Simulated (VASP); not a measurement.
# GW on GaAs: a test of the settings, part 2 of 3

Aim: test the GW correction to the gap of GaAs. The starting structure is a measured crystal structure from the Crystallography Open Database. Cell and atoms stay as given.

VASP 6.6.1.

Results so far: G0W0 (response cutoff 100 eV, 4×4×4 mesh) 1.32 eV; G0W0 (response cutoff 160 eV, 4×4×4 mesh) 1.30 eV.

## (4) G0W0 (response cutoff 240 eV, 4×4×4 mesh)

Level of this step: G0W0 on LDA; plane waves and PAW (As_GW, Ga_d_GW) (VASP).

It reads the orbitals and their derivatives (WAVECAR and WAVEDER) of a run with the empty bands, which follows a ground-state run; neither is shown.

The input, INCAR:

```
SYSTEM = GaAs
PREC = Accurate
ENCUT = 430
ISMEAR = 0
SIGMA = 0.01
LREAL = .FALSE.
GGA = CA
NBANDS = 384
ALGO = EVGW0
NELMGW = 1
ENCUTGW = 240
NOMEGA = 40
PRECFOCK = Fast
NBANDSGW = 20
LWAVE = .FALSE.
LCHARG = .FALSE.
```

The input, POSCAR:

```
GaAs
1.0
    0.0000000000      2.8268500000      2.8268500000
    2.8268500000      0.0000000000      2.8268500000
    2.8268500000      2.8268500000      0.0000000000
As Ga
1 1
Direct
    0.7500000000      0.7500000000      0.7500000000
    0.0000000000      0.0000000000      0.0000000000
```

The input, KPOINTS:

```
Automatic mesh
0
Gamma
4 4 4
0 0 0
```

PAW data sets: As_GW and Ga_d_GW (LDA family, release 64).

Command:

```bash
> mpirun -np 4 vasp_std
```

The program printed:

```text
[banner, memory and clock lines left out]
running    4 mpi-ranks, on    1 nodes
[...]
|                                                                             |
|           W    W    AA    RRRRR   N    N  II  N    N   GGGG   !!!           |
|           W    W   A  A   R    R  NN   N  II  NN   N  G    G  !!!           |
|           W    W  A    A  R    R  N N  N  II  N N  N  G       !!!           |
|           W WW W  AAAAAA  RRRRR   N  N N  II  N  N N  G  GGG   !            |
|           WW  WW  A    A  R   R   N   NN  II  N   NN  G    G                |
|           W    W  A    A  R    R  N    N  II  N    N   GGGG   !!!           |
|                                                                             |
|     The default for ENCUTGWSOFT is different in this version of VASP.       |
|     please manually set ENCUTGWSOFT =240 in the INCAR file.                 |
|                                                                             |

 LDA part: xc-table for (Slater(with rela. corr.)+CA(PZ))
[...]
total number of BLAS operations       2826.77 Gflops
NQ=   4    0.2500    0.2500    0.0000,
|.........|.........|.........|.........|.........|.........|.........|.........
 performed       3384000 updates of chi_q(r,r)
 total number of BLAS operations       3934.85 Gflops
NQ=   5    0.5000    0.2500    0.0000,
|.........|.........|.........|.........|.........|.........|.........|.........
 performed       4706000 updates of chi_q(r,r)
 total number of BLAS operations       5479.17 Gflops
NQ=   6   -0.2500    0.2500    0.0000,
|.........|.........|.........|.........|.........|.........|.........|.........
 performed       5906000 updates of chi_q(r,r)
 total number of BLAS operations       6858.13 Gflops
NQ=   7    0.5000    0.5000    0.0000,
|.........|.........|.........|.........|.........|.........|.........|.........
 performed       6675000 updates of chi_q(r,r)
 total number of BLAS operations       7785.38 Gflops
NQ=   8   -0.2500    0.5000    0.2500,
|.........|.........|.........|.........|.........|.........|.........|.........
 performed       7629000 updates of chi_q(r,r)
 total number of BLAS operations       8887.72 Gflops
 resolving degeneracies of screened two electron integrals

 calculate QP shifts <psi_nk| G(iteration)W_0 |psi_nk>: iteration 1
 entering main loop
[key lines of the parts left out:]
E-fermi :   3.9082
```

Wall time 3.3 min (4 MPI ranks of AMD EPYC 7R43, shared host); peak memory 1.4 GiB; 13 min of CPU time.

OUTCAR, selected parts (step 4):

```text
 QP shifts <psi_nk| G(iteration)W_0 |psi_nk>: iteration 1
 for sc-GW calculations column KS-energies equals QP-energies in previous step
 and V_xc(KS)=  KS-energies - (<T + V_ion + V_H > + <T+V_H+V_ion>^1  + <V_x>^1)
 k-point   1 :       0.0000    0.0000    0.0000
  band No.  KS-energies  QP-energies   sigma(KS)   V_xc(KS)     V^pw_x(r,r')   Z            occupation Imag(sigma)
    ...
      6      -9.0157      -9.3799     -12.0139     -11.4512     -18.0979       0.6473       2.0000       0.6512
      7       3.7550       3.3402     -12.6664     -12.1201     -13.6411       0.7591       2.0000      -0.1817
      8       3.7550       3.3402     -12.6664     -12.1201     -13.6411       0.7591       2.0000      -0.1817
      9       3.7550       3.3402     -12.6664     -12.1201     -13.6411       0.7591       2.0000      -0.1817
     10       4.0614       4.6038     -11.2426     -11.9511      -7.1788       0.7655       0.0000      -0.3835
     11       7.3887       7.5230     -10.1884     -10.3647      -5.5792       0.7621       0.0000      -0.3524
     12       7.3887       7.5230     -10.1884     -10.3647      -5.5792       0.7621       0.0000      -0.3524
     13       7.3887       7.5230     -10.1884     -10.3647      -5.5792       0.7621       0.0000      -0.3524
    ...

[... 1 part as in an earlier step ...]

[... 2 further parts left out ...]
[key lines of the parts left out:]
E-fermi :   3.9082
```

G0W0 (response cutoff 240 eV, 4×4×4 mesh): the quasiparticle gap on this mesh is 1.264 eV, +0.957 eV from the LDA gap on the same points, with 384 bands.

## (5) GW0 with iterated eigenvalues (response cutoff 160 eV, 4×4×4 mesh)

It reads the orbitals and their derivatives (WAVECAR and WAVEDER) of a run with the empty bands, which follows a ground-state run; neither is shown.

Changes to INCAR since step 4:

```diff
@@ -7,6 +7,6 @@
 GGA = CA
-NBANDS = 384
+NBANDS = 208
 ALGO = EVGW0
-NELMGW = 1
-ENCUTGW = 240
+NELMGW = 4
+ENCUTGW = 160
 NOMEGA = 40
```

POSCAR is that of step 4.

KPOINTS is that of step 4.

Command:

```bash
> mpirun -np 4 vasp_std
```

The program printed:

```text
[banner, memory and clock lines left out]
running    4 mpi-ranks, on    1 nodes
[...]
[... a notice as in an earlier step ...]

 LDA part: xc-table for (Slater(with rela. corr.)+CA(PZ))
 , standard interpolation
 found WAVECAR, reading the header
 POSCAR, INCAR and KPOINTS ok, starting setup
[...]
reading WAVECAR
 the WAVECAR file was read successfully
 initial charge from wavefunction
 available memory per node:    196.33 GB, setting MAXMEM to    201039

 The Fermi energy was updated, please check that it is located mid-gap
 values below the HOMO (VB) or above the LUMO (CB) will cause erroneous energies
 E-fermi :   3.9082

 calculate exact exchange contribution
 the WAVEDER file was read successfully
 [... a notice as in an earlier step ...]

energies w=
    0.000    0.000    0.365    0.000    0.728    0.000    1.086    0.000
    1.439    0.000    1.785    0.000    2.123    0.000    2.453    0.000
    2.776    0.000    3.093    0.000    3.404    0.000    3.710    0.000
[...]
total number of BLAS operations        418.37 Gflops
NQ=   4    0.2500    0.2500    0.0000,
|.........|.........|.........|.........|.........|.........|.........|.........
 performed       1813000 updates of chi_q(r,r)
 total number of BLAS operations        590.97 Gflops
NQ=   5    0.5000    0.2500    0.0000,
|.........|.........|.........|.........|.........|.........|.........|.........
 performed       2524000 updates of chi_q(r,r)
 total number of BLAS operations        844.50 Gflops
NQ=   6   -0.2500    0.2500    0.0000,
|.........|.........|.........|.........|.........|.........|.........|.........
 performed       3169000 updates of chi_q(r,r)
 total number of BLAS operations       1072.14 Gflops
NQ=   7    0.5000    0.5000    0.0000,
|.........|.........|.........|.........|.........|.........|.........|.........
 performed       3581000 updates of chi_q(r,r)
 total number of BLAS operations       1234.69 Gflops
NQ=   8   -0.2500    0.5000    0.2500,
|.........|.........|.........|.........|.........|.........|.........|.........
 performed       4093000 updates of chi_q(r,r)
 total number of BLAS operations       1411.95 Gflops
 resolving degeneracies of screened two electron integrals

 calculate QP shifts <psi_nk| G(iteration)W_0 |psi_nk>: iteration 4
 entering main loop
```

The job ended after 6.3 min (4 MPI ranks; peak memory 0.8 GiB; 25 min of CPU time).

Parts of OUTCAR (step 5):

```text
 QP shifts <psi_nk| G(iteration)W_0 |psi_nk>: iteration 2
 k-point   1 :       0.0000    0.0000    0.0000
  band No. old QP-enery  QP-energies   sigma(KS)   T+V_ion+V_H  V^pw_x(r,r')   Z            occupation Imag(sigma)
    ...
      6      -9.2975      -9.4108     -11.9065       2.4355     -18.0979       0.6529       2.0000       0.8842
      7       3.4373       3.3876     -12.5028      15.8750     -13.6411       0.7631       2.0000       0.0062
      8       3.4373       3.3876     -12.5028      15.8750     -13.6411       0.7631       2.0000       0.0062
      9       3.4373       3.3876     -12.5028      15.8750     -13.6411       0.7631       2.0000       0.0062
     10       4.7387       4.8027     -11.1905      16.0125      -7.1788       0.7679       0.0000      -0.1921
     11       7.6098       7.6438     -10.0990      17.7534      -5.5792       0.7634       0.0000      -0.1996
     12       7.6098       7.6438     -10.0990      17.7534      -5.5792       0.7634       0.0000      -0.1996
     13       7.6098       7.6438     -10.0990      17.7534      -5.5792       0.7634       0.0000      -0.1996
    ...

 QP shifts <psi_nk| G(iteration)W_0 |psi_nk>: iteration 3
 k-point   1 :       0.0000    0.0000    0.0000
  band No. old QP-enery  QP-energies   sigma(KS)   T+V_ion+V_H  V^pw_x(r,r')   Z            occupation Imag(sigma)
    ...
      6      -9.4108      -9.4446     -11.8980       2.4355     -18.0979       0.6531       2.0000       0.8889
      7       3.3876       3.3784     -12.4995      15.8750     -13.6411       0.7634       2.0000       0.0069
      8       3.3876       3.3784     -12.4995      15.8750     -13.6411       0.7634       2.0000       0.0069
      9       3.3876       3.3784     -12.4995      15.8750     -13.6411       0.7634       2.0000       0.0069
     10       4.8027       4.8079     -11.2031      16.0125      -7.1788       0.7687       0.0000      -0.1935
     11       7.6438       7.6481     -10.1040      17.7534      -5.5792       0.7627       0.0000      -0.2001
     12       7.6438       7.6481     -10.1040      17.7534      -5.5792       0.7627       0.0000      -0.2001
     13       7.6438       7.6481     -10.1040      17.7534      -5.5792       0.7627       0.0000      -0.2001
    ...

 QP shifts <psi_nk| G(iteration)W_0 |psi_nk>: iteration 4
 k-point   1 :       0.0000    0.0000    0.0000
  band No. old QP-enery  QP-energies   sigma(KS)   T+V_ion+V_H  V^pw_x(r,r')   Z            occupation Imag(sigma)
    ...
      6      -9.4446      -9.4540     -11.8945       2.4355     -18.0979       0.6531       2.0000       0.8911
      7       3.3784       3.3764     -12.4993      15.8750     -13.6411       0.7632       2.0000       0.0071
      8       3.3784       3.3764     -12.4993      15.8750     -13.6411       0.7632       2.0000       0.0071
      9       3.3784       3.3764     -12.4993      15.8750     -13.6411       0.7632       2.0000       0.0071
     10       4.8079       4.8079     -11.2047      16.0125      -7.1788       0.7687       0.0000      -0.1938
     11       7.6481       7.6483     -10.1051      17.7534      -5.5792       0.7627       0.0000      -0.1999
     12       7.6481       7.6483     -10.1051      17.7534      -5.5792       0.7627       0.0000      -0.1999
     13       7.6481       7.6483     -10.1051      17.7534      -5.5792       0.7627       0.0000      -0.1999
    ...

[... 3 parts as in an earlier step ...]

[... 1 further part left out ...]
[key lines of the parts left out:]
E-fermi :   3.9082
```

GW0 with iterated eigenvalues (response cutoff 160 eV, 4×4×4 mesh): the quasiparticle gap on this mesh is 1.432 eV, +1.125 eV from the LDA gap on the same points, with 208 bands.

## (6) G0W0 (response cutoff 100 eV, 5×5×5 mesh)

It reads the orbitals and their derivatives (WAVECAR and WAVEDER) of a run with the empty bands, which follows a ground-state run; neither is shown.

Changes to INCAR since step 5:

```diff
@@ -7,6 +7,6 @@
 GGA = CA
-NBANDS = 208
+NBANDS = 104
 ALGO = EVGW0
-NELMGW = 4
-ENCUTGW = 160
+NELMGW = 1
+ENCUTGW = 100
 NOMEGA = 40
```

POSCAR is that of step 5.

The input, KPOINTS:

```
Automatic mesh
0
Gamma
5 5 5
0 0 0
```

Command:

```bash
> mpirun -np 4 vasp_std
```

The program printed:

```text
[banner, memory and clock lines left out]
running    4 mpi-ranks, on    1 nodes
[...]
[... a notice as in an earlier step ...]

 LDA part: xc-table for (Slater(with rela. corr.)+CA(PZ))
 , standard interpolation
 found WAVECAR, reading the header
 POSCAR, INCAR and KPOINTS ok, starting setup
[...]
reading WAVECAR
 the WAVECAR file was read successfully
 initial charge from wavefunction
 available memory per node:    179.68 GB, setting MAXMEM to    183987

 The Fermi energy was updated, please check that it is located mid-gap
 values below the HOMO (VB) or above the LUMO (CB) will cause erroneous energies
 E-fermi :   3.8831

 calculate exact exchange contribution
 the WAVEDER file was read successfully
 [... a notice as in an earlier step ...]

energies w=
    0.000    0.000    0.325    0.000    0.648    0.000    0.967    0.000
    1.281    0.000    1.589    0.000    1.890    0.000    2.184    0.000
    2.472    0.000    2.754    0.000    3.031    0.000    3.304    0.000
[...]
total number of BLAS operations        191.25 Gflops
NQ=   6   -0.4000    0.2000    0.0000,
|.........|.........|.........|.........|.........|.........|.........|.........
 performed       2823000 updates of chi_q(r,r)
 total number of BLAS operations        242.98 Gflops
NQ=   7   -0.2000    0.2000    0.0000,
|.........|.........|.........|.........|.........|.........|.........|.........
 performed       3390000 updates of chi_q(r,r)
 total number of BLAS operations        289.28 Gflops
NQ=   8    0.4000    0.4000    0.0000,
|.........|.........|.........|.........|.........|.........|.........|.........
 performed       3824000 updates of chi_q(r,r)
 total number of BLAS operations        326.86 Gflops
NQ=   9   -0.4000    0.4000    0.0000,
|.........|.........|.........|.........|.........|.........|.........|.........
 performed       4391000 updates of chi_q(r,r)
 total number of BLAS operations        374.08 Gflops
NQ=  10   -0.4000    0.4000    0.2000,
|.........|.........|.........|.........|.........|.........|.........|.........
 performed       5091000 updates of chi_q(r,r)
 total number of BLAS operations        435.86 Gflops
 resolving degeneracies of screened two electron integrals

 calculate QP shifts <psi_nk| G(iteration)W_0 |psi_nk>: iteration 1
 entering main loop
```

It took 1.7 min on 4 MPI ranks; peak memory 0.74 GiB; 6.8 min of CPU time.

OUTCAR, selected parts (step 6):

```text
 QP shifts <psi_nk| G(iteration)W_0 |psi_nk>: iteration 1
 for sc-GW calculations column KS-energies equals QP-energies in previous step
 and V_xc(KS)=  KS-energies - (<T + V_ion + V_H > + <T+V_H+V_ion>^1  + <V_x>^1)
 k-point   1 :       0.0000    0.0000    0.0000
  band No.  KS-energies  QP-energies   sigma(KS)   V_xc(KS)     V^pw_x(r,r')   Z            occupation Imag(sigma)
    ...
      6      -9.0426      -9.1784     -11.6679     -11.4537     -18.1099       0.6339       2.0000       1.0260
      7       3.7244       3.5634     -12.3281     -12.1157     -13.4422       0.7581       2.0000       0.1182
      8       3.7244       3.5634     -12.3281     -12.1157     -13.4422       0.7581       2.0000       0.1182
      9       3.7244       3.5634     -12.3281     -12.1157     -13.4422       0.7581       2.0000       0.1182
     10       4.0417       4.8786     -10.8635     -11.9517      -7.4479       0.7691       0.0000      -0.0306
     11       7.3810       7.7174      -9.9240     -10.3686      -5.6483       0.7566       0.0000      -0.0850
     12       7.3810       7.7174      -9.9240     -10.3686      -5.6483       0.7566       0.0000      -0.0850
     13       7.3810       7.7174      -9.9240     -10.3686      -5.6483       0.7566       0.0000      -0.0850
    ...

[... 1 part as in an earlier step ...]

[... 2 further parts left out ...]
[key lines of the parts left out:]
E-fermi :   3.8831
```

G0W0 (response cutoff 100 eV, 5×5×5 mesh): the quasiparticle gap on this mesh is 1.315 eV, +0.998 eV from the LDA gap on the same points, with 104 bands.

## Going back to the frequency grid

Before these numbers are used, one warning in the log of the run of step 6 needs an answer:

```text
 -----------------------------------------------------------------------------
|                                                                             |
|           W    W    AA    RRRRR   N    N  II  N    N   GGGG   !!!           |
|           W    W   A  A   R    R  NN   N  II  NN   N  G    G  !!!           |
|           W    W  A    A  R    R  N N  N  II  N N  N  G       !!!           |
|           W WW W  AAAAAA  RRRRR   N  N N  II  N  N N  G  GGG   !            |
|           WW  WW  A    A  R   R   N   NN  II  N   NN  G    G                |
|           W    W  A    A  R    R  N    N  II  N    N   GGGG   !!!           |
|                                                                             |
|     Automatic setting of frequency mesh for GW failed. Frequency mesh       |
|     properly not suitable for determining QP energies. Consider             |
|     increasing number of kpoints.                                           |
|                                                                             |
 -----------------------------------------------------------------------------
```

NOMEGA = 40 has to cover frequencies up to 178 eV, and near 10 eV its points are 0.83 eV apart. Its first step, 0.33 eV, is too large beside a starting gap of 0.32 eV. The warning suggests more k points, but the grid itself can be refined on the same mesh. Unless CSHIFT is set, fewer frequencies also mean a wider broadening of the response, and a wide broadening shifts the quasiparticle levels.

The cure is more frequencies, with the end of the grid's dense part (OMEGAMAX) set by hand. CSHIFT is fixed as well, or the broadening would change with every grid. After a fresh ground state and empty bands, the GW step runs with these changes:

```diff
-NOMEGA = 40
+NOMEGA = 384
+MAXMEM = 1400
+OMEGAMAX = 30
+CSHIFT = 0.2
```

MAXMEM only caps each rank's memory. Started by `mpirun -np 8 vasp_std`, it gives these band edges in OUTCAR:

```text
 k-point   1 :       0.0000    0.0000    0.0000
  band No.  KS-energies  QP-energies   sigma(KS)   V_xc(KS)     V^pw_x(r,r')   Z            occupation Imag(sigma)
    ...
      9       3.7244       3.6064     -12.2727     -12.1157     -13.4422       0.7521       2.0000       0.0285
     10       4.0417       4.8822     -10.8448     -11.9517      -7.4479       0.7594       0.0000      -0.0450
```

One finer run alone wouldn't show convergence, so it is part of a series:

| run | NOMEGA | OMEGAMAX (eV) | CSHIFT (eV) | spacing near 10 eV (eV) | grid warning | gap (eV) | wall time |
| --- | --- | --- | --- | --- | --- | --- | --- |
| first run | 40 | default | default | 0.83 | yes | 1.315 | 1.7 min |
| the same again | 40 | default | default | 0.83 | yes | 1.315 | 42 s |
| test | 192 | 30 | 0.4 | 0.12 | no | 1.314 | 52 s |
| test | 192 | 30 | 0.2 | 0.12 | no | 1.281 | 53 s |
| rerun | 384 | 30 | 0.2 | 0.12 | no | 1.276 | 65 s |
| test | 384 | 30 | 0.1 | 0.12 | no | 1.258 | 74 s |

Doubling the grid from 192 to 384 points moves the gap by 5 meV, and the warning is gone. By the logs the larger grid is no finer near 10 eV, so it doesn't test the spacing there. Halving the broadening from 0.4 to 0.2 eV moves it by 33 meV, and halving it again by 18 meV. Apart from that spacing, the frequency integration is now good to about 0.05 eV. The first run was on 4 MPI ranks of AMD EPYC 7R43 (Zen 3), shared host. The new runs used another build of VASP 6.6.1, on 8 MPI ranks of AMD EPYC (Zen 4) in a virtual machine, shared host.

Each of these GW runs was repeated in this way:

| run | first gap (eV) | rerun (eV) | change (eV) | NOMEGA | last doubling (eV) | wall time, on various hosts |
| --- | --- | --- | --- | --- | --- | --- |
| G0W0 on LDA, 104 bands, ENCUTGW 100 eV, 4×4×4 mesh | 1.317 | 1.287 | -0.029 | 40 → 384 | -0.002 | 51 s (4 ranks) → 26 s (8 ranks) |
| G0W0 on LDA, 208 bands, ENCUTGW 160 eV, 4×4×4 mesh | 1.301 | 1.265 | -0.037 | 40 → 384 | -0.003 | 96 s (4 ranks) → 82 s (8 ranks) |
| evGW0 on LDA, 208 bands, ENCUTGW 160 eV, 4×4×4 mesh (step 5) | 1.432 | 1.400 | -0.032 | 40 → 384 | -0.006 | 6.3 min (4 ranks) → 5 min (8 ranks) |
| G0W0 on LDA, 384 bands, ENCUTGW 240 eV, 4×4×4 mesh (step 4) | 1.264 | 1.228 | -0.035 | 40 → 384 | -0.004 | 3.3 min (4 ranks) → 4.3 min (8 ranks) |
| G0W0 on LDA, 104 bands, ENCUTGW 100 eV, 5×5×5 mesh (step 6) | 1.315 | 1.276 | -0.039 | 40 → 384 | -0.005 | 1.7 min (4 ranks) → 65 s (8 ranks) |

The coarse grids put every gap too high, by 0.03 to 0.04 eV. The reruns' values replace them. Differences between these gaps change by up to 0.010 eV. Anything else that rests on VASP's first quasiparticle levels still carries the first grid's error. The reruns keep the bands, response cutoff and k mesh of the first, so they say nothing about convergence in those.

(Continued in part 3 of 3.)

[Lines on the potential files, build, host, timing and source positions are cut from VASP's logs without a mark.]

[Logs are printed without paths, hosts, clocks, repeated set-up lines and the standing remarks that a program may print on its own settings, such as how far it seeks lower states.]

[Hosts, paths, dates, database ids (printed as entryN), source tags and the programs' standing remarks are cut or masked in the printed files.]
